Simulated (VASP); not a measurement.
Set up this calculation in VASP 6.6.1, as the native input.

- Task: relaxation of cell and atoms
- Functional: PBE
- Potentials or basis: VASP PAW PBE potentials, release 64 (Al, C)
- Cutoff: 600 eV
- k mesh: 10 × 10 × 10
- Occupations: gaussian, width 0.1 eV
- Spin: no spin polarisation
- Dipole correction: no
- Further INCAR settings: ALGO = Normal; EDIFF = 1e-06; IBRION = 2; EDIFFG = -0.01; NSW = 100; ISIF = 3

The structure of Al5C lies in POSCAR:

```
Al5C
1.0
    0.0000000000      3.6368341936      3.6368341936
    3.6368341936      0.0000000000      3.6368341936
    3.6368341936      3.6368341936      0.0000000000
Al C
5 1
Direct
    0.7500000000      0.7500000000      0.7500000000
    0.3753674535      0.3753674535      0.8738976395
    0.3753674535      0.8738976395      0.3753674535
    0.8738976395      0.3753674535      0.3753674535
    0.3753674535      0.3753674535      0.3753674535
    0.0000000000      0.0000000000      0.0000000000
```

The cell was built by a generator and needn't be a form met in nature.

The cell isn't the ideal one: species swapped into the HoCu5 type (F-43m, No. 216).

One way to write it, as run:

INCAR

```
ALGO = Normal
EDIFF = 1E-6
EDIFFG = -0.01
ENCUT = 600
GGA = PE
IBRION = 2
ISIF = 3
ISMEAR = 0
LASPH = True
LCHARG = False
LREAL = False
LWAVE = False
NELM = 100
NSW = 100
PREC = Accurate
SIGMA = 0.1
```

KPOINTS

```
k-points
0
Gamma
  10 10 10
```

Potentials or basis: VASP PAW PBE potentials, release 64 (Al, C).

The run is started by

```console
$ cat potpaw_PBE.64/Al/POTCAR potpaw_PBE.64/C/POTCAR > POTCAR
$ mpirun -np 1 vasp_std > vasp.out
```

Results of the run:

| Quantity | Value |
| --- | --- |
| Relaxed volume | 16.33 Å³/atom |
| Relaxed cell | a = 5.175 Å, b = 5.175 Å, c = 5.175 Å, α = 60.00°, β = 60.00°, γ = 60.00° |
| Space group after relaxing (to 0.05 Å) | F-43m (No. 216) |
| Energy gained by relaxing | 1.4 meV/atom |
| Ionic steps | 5 |
| Pressure after relaxing | 0.0 GPa |

Wall time 8.8 min on 1 thread of AMD EPYC 7571, on a shared host, peak memory 0.26 GiB.

Refining the calculation:

There is a warning in the output of the VASP run above:

```
Your highest band is occupied at some k-points! Unless you are
performing a calculation for an insulator or semiconductor, without
unoccupied bands, you have included TOO FEW BANDS!! Please increase
the parameter NBANDS in file INCAR to ensure that the highest band
is unoccupied at all k-points. It is always recommended to include
a few unoccupied bands to accelerate the convergence of
molecular-dynamics runs (even for insulators or semiconductors),
since the presence of unoccupied bands improves wavefunction
prediction and helps to suppress 'band-crossings'.
```

With 13 bands the highest one wasn't always empty. A run without an empty band can't tell whether further states should be occupied, and if they should, its results are off.

So the calculation was run again with this line in the INCAR, and nothing else changed:

```
NBANDS = 19
```

The warning no longer appears.

|  | first run | second run |
| --- | --- | --- |
| relaxed volume per atom (Å³) | 16.33 | 16.34 |
| relaxed length of the first cell vector (Å) | 5.175 | 5.175 |

Here the values hardly move, which could only be known by checking.

Both runs used VASP 6.6.1, the later one in a build with local bug fixes. The second took 203 s on one core of an Intel Xeon Platinum 8259CL, on a shared host.
